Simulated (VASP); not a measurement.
# MgS (Fm-3m) in VASP: notebook

MgS is run at these levels: LDA; tasks: relaxation of cell and atoms, single point.

All numbers are computed with VASP 6.6.1; they aren't measurements. Logs are shortened: lines on timing, memory, paths and dates and some standing lists are left out, and cuts for length are marked.

### 1 The cell of the first run

The structure is cubic, space group Fm-3m (No. 225). The conventional cell has a = 5.128 Å, b = 5.128 Å, c = 5.128 Å, α = 90.00°, β = 90.00°, γ = 90.00°. Within 3.4 Å of Mg (site symmetry m-3m) lie 6 S at 2.56 Å. S (site symmetry m-3m) has 6 Mg at 2.56 Å within 3.4 Å.

### 2 Relaxation of cell and atoms, LDA, target pressure 10 GPa, at which the enthalpy is minimised

INCAR reads:

```
  PREC = Accurate
  ENCUT = 600
  EDIFF = 1E-6
  ISMEAR = 0
  SIGMA = 0.01
  LREAL = F
  LASPH = T
  NELM = 100
  ALGO = Normal
  ISIF = 3
  LWAVE = F
  LCHARG = F
  GGA = CA
  IBRION = 2
  NSW = 100
  EDIFFG = -0.002
  PSTRESS = 100.0
```

KPOINTS reads:

```
Automatic mesh
0
Gamma
  8 8 8
```

POSCAR reads:

```
MgS
1.0
    0.0000000000      2.5641819422      2.5641819422
    2.5641819422      0.0000000000      2.5641819422
    2.5641819422      2.5641819422      0.0000000000
Mg S
1 1
Direct
    0.0000000000      0.0000000000      0.0000000000
    0.5000000000      0.5000000000      0.5000000000
```

Potentials or basis: VASP PAW LDA potentials, release 64 (Mg, S).

Launch:

```
$ cat potpaw_LDA.64/Mg/POTCAR potpaw_LDA.64/S/POTCAR > POTCAR
$ mpirun -np 1 vasp_std > vasp.out
```

OUTCAR:

```text
PREC = Accurate
   ENCUT = 600
   EDIFF = 1E-6
   ISMEAR = 0
   LREAL = F
   LASPH = T
   NELM = 100
   ISIF = 3
   GGA = CA
   IBRION = 2
   NSW = 100
   EDIFFG = -0.002
   PSTRESS = 100.0

 ion  position               nearest neighbor table
   1  0.000  0.000  0.000-   2 2.56   2 2.56   2 2.56   2 2.56   2 2.56   2 2.56
   2  0.500  0.500  0.500-   1 2.56   1 2.56   1 2.56   1 2.56   1 2.56   1 2.56

  LATTYP: Found a face centered cubic cell.
 ALAT       =     5.1283638844

  Lattice vectors:

 A1 = (   0.0000000000,   2.5641819422,   2.5641819422)
 A2 = (   2.5641819422,   0.0000000000,   2.5641819422)
 A3 = (   2.5641819422,   2.5641819422,   0.0000000000)

Analysis of symmetry for initial positions (statically):
=====================================================================
 Subroutine PRICEL returns:
 Original cell was already a primitive cell.

 Routine SETGRP: Setting up the symmetry group for a
 face centered cubic supercell.

 Subroutine GETGRP returns: Found 48 space group operations
 (whereof 48 operations were pure point group operations)
 out of a pool of 48 trial point group operations.

The static configuration has the point symmetry O_h .

Analysis of symmetry for dynamics (positions and initial velocities):
=====================================================================
 Subroutine PRICEL returns:
 Original cell was already a primitive cell.

 Routine SETGRP: Setting up the symmetry group for a
 face centered cubic supercell.

 Subroutine GETGRP returns: Found 48 space group operations
 (whereof 48 operations were pure point group operations)
 out of a pool of 48 trial point group operations.

The dynamic configuration has the point symmetry O_h .

 Subroutine INISYM returns: Found 48 space group operations
 (whereof 48 operations are pure point group operations),
 and found     1 'primitive' translations

----------------------------------------------------------------------------------------

                                     Primitive cell

  volume of cell :      33.7191

  direct lattice vectors                    reciprocal lattice vectors
     0.000000000  2.564181942  2.564181942    -0.194993963  0.194993963  0.194993963
     2.564181942  0.000000000  2.564181942     0.194993963 -0.194993963  0.194993963
     2.564181942  2.564181942  0.000000000     0.194993963  0.194993963 -0.194993963

  length of vectors
     3.626300879  3.626300879  3.626300879     0.337739452  0.337739452  0.337739452

  position of ions in fractional coordinates (direct lattice)
     0.000000000  0.000000000  0.000000000
     0.500000000  0.500000000  0.500000000

  ion indices of the primitive-cell ions
   primitive index   ion index
                 1           1
                 2           2

----------------------------------------------------------------------------------------

 KPOINTS: Automatic mesh

Automatic generation of k-mesh.
 Grid dimensions read from file:
 generate k-points for:    8    8    8

 Generating k-lattice:

  Cartesian coordinates                     Fractional coordinates (reciprocal lattice)
    -0.024374245  0.024374245  0.024374245     0.125000000  0.000000000  0.000000000
     0.024374245 -0.024374245  0.024374245     0.000000000  0.125000000  0.000000000
     0.024374245  0.024374245 -0.024374245     0.000000000  0.000000000  0.125000000

  Length of vectors
     0.042217431  0.042217431  0.042217431

  Shift w.r.t. Gamma in fractional coordinates (k-lattice)
     0.000000000  0.000000000  0.000000000

 Subroutine IBZKPT returns following result:
 ===========================================

 Found     29 irreducible k-points:

 Following reciprocal coordinates:
            Coordinates               Weight
  0.000000  0.000000  0.000000      1.000000
  0.125000  0.000000  0.000000      8.000000
  0.250000  0.000000  0.000000      8.000000
  0.375000  0.000000  0.000000      8.000000
  0.500000  0.000000  0.000000      4.000000
  0.125000  0.125000  0.000000      6.000000
[... 16 lines left out ...]
  0.500000  0.250000  0.125000     48.000000
 -0.375000  0.250000  0.125000     24.000000
 [... further k-points ...]
   k-points           NKPTS =     29   k-points in BZ     NKDIM =     29   number of bands    NBANDS=      8
   number of dos      NEDOS =    301   number of ions     NIONS =      2
   total plane-waves  NPLWV =  27000
   dimension x,y,z NGX =    30 NGY =   30 NGZ =   30
   dimension x,y,z NGXF=    60 NGYF=   60 NGZF=   60
   ions per type =               1   1
   NGX,Y,Z   is equivalent  to a cutoff of  13.75, 13.75, 13.75 a.u.
   NGXF,Y,Z  is equivalent  to a cutoff of  27.51, 27.51, 27.51 a.u.
 SYSTEM =  unknown system
   PREC   = accura    normal or accurate (medium, high low for compatibility)
   ISTART =      0    job   : 0-new  1-cont  2-samecut
   ICHARG =      2    charge: 1-file 2-atom 10-const
   ISPIN  =      1    spin polarized calculation?
   LNONCOLLINEAR =      F non collinear calculations
   LSORBIT =      F    spin-orbit coupling
   LASPH  =      T    aspherical Exc in radial PAW
   ENCUT  =  600.0 eV  44.10 Ry    6.64 a.u.   7.24  7.24  7.24*2*pi/ulx,y,z
   NELM   =    100;   NELMIN=  2; NELMDL= -5     # of ELM steps
   EDIFF  = 0.1E-05   stopping-criterion for ELM
   LREAL  =      F    real-space projection
   EDIFFG = -.2E-02   stopping-criterion for IOM
   NSW    =    100    number of steps for IOM
   IBRION =      2    ionic relax: 0-MD 1-quasi-New 2-CG
   NFREE  =      1    steps in history (QN), initial steepest desc. (CG)
   ISIF   =      3    stress and relaxation
   ISYM   =      2    0-nonsym 1-usesym 2-fastsym
   POTIM  = 0.5000    time-step for ionic-motion
   TEBEG  =    0.0;   TEEND  =   0.0 temperature during run
   PSTRESS=  100.0 pullay stress
   NELECT =       8.0000    total number of electrons
   NUPDOWN=      -1.0000    fix difference up-down
   EMIN   =  10.00;   EMAX   =-10.00  energy-range for DOS
   EFERMI =   0.00;   METHOD = LEGACY
   ISMEAR =     0;   SIGMA  =   0.01  broadening in eV -4-tet -1-fermi 0-gaus
   EFERMI_NEDOS =   21; number of points for ismear=-14 and -15
   IALGO  =     38    algorithm
   IMIX   =      4    mixing-type and parameters
     AMIX     =   0.40;   BMIX     =  1.00
     AMIX_MAG =   1.60;   BMIX_MAG =  1.00
  volume/ion in A,a.u.               =      16.86       113.77
  Fermi-wavevector in a.u.,A,eV,Ry     =   1.013474  1.915188 13.974949  1.027130
  Thomas-Fermi vector in A             =   2.146645
   LORBIT       =      0    0 simple, 1 ext, 2 COOP (PROOUT), +10 PAW based schemes
   GGA     = CA    functional components
   LHFCALC =     F    Hartree Fock is set to
   AEXX    =    0.0000 exact exchange contribution
   IVDW    =     0    specifies the selected vdW correction
   LEPSILON=     F    determine dielectric tensor
   LRPA    =     F    only Hartree local field effects (RPA)
 conjugate gradient relaxation of ions
 non-spin polarized calculation
 Gauss-broadening in eV      SIGMA  =   0.01
  energy-cutoff  :      600.00
  volume of cell :       33.72
 maximum number of plane-waves:      1158
 NGX is ok and might be reduce to    30
   NGX = 15   NGY = 15   NGZ = 15

--------------------------------------- Ionic step        1  -------------------------------------------

 number of electron       8.0000001 magnetization

 Free energy of the ion-electron system (eV)
  ---------------------------------------------------
  ext. energy  EPLUGINS =         0.00000000
  ---------------------------------------------------
  free energy    TOTEN  =        -9.59249374 eV

  energy without entropy =       -9.59249374  energy(sigma->0) =       -9.59249374

------------------------ aborting loop because EDIFF is reached ----------------------------------------

  FORCE on cell =-STRESS in cart. coord.  units (eV):
  Direction    XX          YY          ZZ          XY          YZ          ZX
  --------------------------------------------------------------------------------------
  -------------------------------------------------------------------------------------
  Total       -0.1116099     -0.1116099     -0.1116099     -0.0000000      0.0000000     -0.0000000
  in kB       -5.3031856     -5.3031856     -5.3031856     -0.0000000      0.0000000     -0.0000000
  external PRESSURE =    -105.3031856 kB  Pullay stress =     100.0000000 kB

 VOLUME and BASIS-vectors are now :
 -----------------------------------------------------------------------------
  energy-cutoff  :      600.00
  volume of cell :       33.72
      direct lattice vectors                 reciprocal lattice vectors
     0.000000000  2.564181942  2.564181942    -0.194993963  0.194993963  0.194993963
     2.564181942  0.000000000  2.564181942     0.194993963 -0.194993963  0.194993963
     2.564181942  2.564181942  0.000000000     0.194993963  0.194993963 -0.194993963
[... 160 lines left out ...]
  FREE ENERGIE OF THE ION-ELECTRON SYSTEM (eV)
  ---------------------------------------------------
  free  energy   TOTEN  =        -9.5061525558 eV

  energy  without entropy=       -9.5061525558  energy(sigma->0) =       -9.50615256

  enthalpy is  TOTEN    =        -7.6048096095 eV   P V=        1.9013429462

--------------------------------------- Ionic step        6  -------------------------------------------

 number of electron       7.9999999 magnetization

 Free energy of the ion-electron system (eV)
  ---------------------------------------------------
  ext. energy  EPLUGINS =         0.00000000
  ---------------------------------------------------
  free energy    TOTEN  =        -9.50444643 eV

  energy without entropy =       -9.50444643  energy(sigma->0) =       -9.50444643

 E-fermi :   5.0906     XC(G=0): -10.6019

 val. band max:        5.0058343398   @ k =   0.0000   0.0000   0.0000
 cond. band min:       7.8645131805   @ k =   0.5000   0.5000   0.0000
 fundamental gap:      2.8586788407
 Fermi energy:         5.0905529112

 k-point     1 :       0.0000    0.0000    0.0000
  band No.  band energies     occupation
      1      -8.5597      2.00000
      2       5.0058      2.00000
      3       5.0058      2.00000
      4       5.0058      2.00000
      5       9.7577      0.00000
      6      12.7004      0.00000
      7      12.7004      0.00000
      8      12.7004      0.00000

 k-point     2 :       0.1250    0.0000    0.0000
  band No.  band energies     occupation
      1      -8.3691      2.00000
      2       3.8263      2.00000
      3       4.8667      2.00000
      4       4.8667      2.00000
      5      10.4489      0.00000
      6      12.5619      0.00000
      7      13.0212      0.00000
      8      13.0212      0.00000
[... 221 lines left out ...]
 k-point    23 :       0.5000    0.2500    0.1250
  band No.  band energies     occupation
      1      -6.8401      2.00000
      2       0.3832      2.00000
      3       2.5172      2.00000
      4       3.7350      2.00000
      5      10.7831      0.00000
      6      11.5207      0.00000
      7      13.0053      0.00000
      8      14.5323      0.00000

 k-point    24 :      -0.3750    0.2500    0.1250
  band No.  band energies     occupation
      1      -6.5462      2.00000
      2      -0.1474      2.00000
      3       2.3549      2.00000
      4       3.5414      2.00000
      5      10.7082      0.00000
      6      11.2436      0.00000
      7      13.7262      0.00000
      8      14.9848      0.00000

 [... further k-points ...]
[... 5 lines left out ...]
  --------------------------------------------------------------------------------------
  -------------------------------------------------------------------------------------
  Total        1.8989713      1.8989713      1.8989713      0.0000000      0.0000000      0.0000000
  in kB       99.9654580     99.9654580     99.9654580      0.0000000      0.0000000      0.0000000
  external PRESSURE =      -0.0345420 kB  Pullay stress =     100.0000000 kB

 VOLUME and BASIS-vectors are now :
 -----------------------------------------------------------------------------
  energy-cutoff  :      600.00
  volume of cell :       30.44
      direct lattice vectors                 reciprocal lattice vectors
    -0.000000000  2.478085830  2.478085830    -0.201768637  0.201768637  0.201768637
     2.478085830  0.000000000  2.478085830     0.201768637 -0.201768637  0.201768637
     2.478085830  2.478085830 -0.000000000     0.201768637  0.201768637 -0.201768637

 POSITION                                       TOTAL-FORCE (eV/Angst)
 -----------------------------------------------------------------------------------
      2.47809      2.47809     -0.00000        -0.000000     -0.000000     -0.000000
      2.47809      2.47809      2.47809         0.000000      0.000000      0.000000
 -----------------------------------------------------------------------------------
    total drift:                               -0.000000     -0.000000      0.000000

  FREE ENERGIE OF THE ION-ELECTRON SYSTEM (eV)
  ---------------------------------------------------
  free  energy   TOTEN  =        -9.5044464340 eV

  energy  without entropy=       -9.5044464340  energy(sigma->0) =       -9.50444643

  enthalpy is  TOTEN    =        -7.6048189420 eV   P V=        1.8996274920

 reached required accuracy - stopping structural energy minimisation
```

Run time: 29 s. Hardware: 1 thread of AMD EPYC 7R43 (Zen 3), shared host; peak memory 0.12 GiB.

Results:

| Quantity | Value |
| --- | --- |
| Free energy | -9.5044 eV |
| Relaxed volume | 15.22 Å³/atom |
| Relaxed cell | a = 3.505 Å, b = 3.505 Å, c = 3.505 Å, α = 60.00°, β = 60.00°, γ = 60.00° |
| Space group after relaxing (to 0.05 Å) | Fm-3m (No. 225) |
| Energy change on relaxing (the enthalpy is what falls) | +44.0 meV/atom |
| Ionic steps | 6 |
| Pressure after relaxing | 10.0 GPa |
| Band gap on the k mesh | 2.86 eV, indirect (least direct gap 4.75 eV) |

The path:
```tsv
step	energy change (eV)	largest force (eV/Å)	pressure (GPa)	volume (Å³)
1	0.0000	0.0000	-0.53	33.72
2	0.2506	0.0000	18.73	28.60
3	0.0872	0.0000	9.93	30.45
4	0.0912	0.0000	10.20	30.39
5	0.0863	0.0000	9.89	30.46
6	0.0880	0.0000	10.00	30.44
```

Final structure:
```cif
data_structure
_symmetry_space_group_name_H-M 'P 1'
_symmetry_Int_Tables_number 1
_cell_length_a 3.5045
_cell_length_b 3.5045
_cell_length_c 3.5045
_cell_angle_alpha 60.000
_cell_angle_beta 60.000
_cell_angle_gamma 60.000
_cell_volume 30.44
loop_
_atom_site_label
_atom_site_type_symbol
_atom_site_fract_x
_atom_site_fract_y
_atom_site_fract_z
_atom_site_occupancy
Mg1 Mg 0.00000 0.00000 0.00000 1
S1 S 0.50000 0.50000 0.50000 1
```

Levels at points of the mesh, in eV from the valence-band top:
| k point | band 1 | band 2 | band 3 | band 4 | band 5 | band 6 | band 7 | band 8 |
| --- | --- | --- | --- | --- | --- | --- | --- | --- |
| (0.00, 0.00, 0.00) | -13.57 | 0.00 | 0.00 | 0.00 | 4.75 | 7.69 | 7.69 | 7.69 |
| (0.50, 0.00, 0.00) | -11.82 | -5.74 | -0.79 | -0.79 | 4.58 | 6.89 | 6.89 | 11.37 |
| (0.50, 0.50, 0.00) | -11.31 | -5.08 | -2.06 | -2.06 | 2.86 | 3.74 | 13.15 | 13.29 |

Caveat: the cell is relaxed towards a set pressure, so the enthalpy falls and the energy may rise. Zero-point motion and thermal expansion aren't in these numbers.

(Part 1 of 2 ends here.)
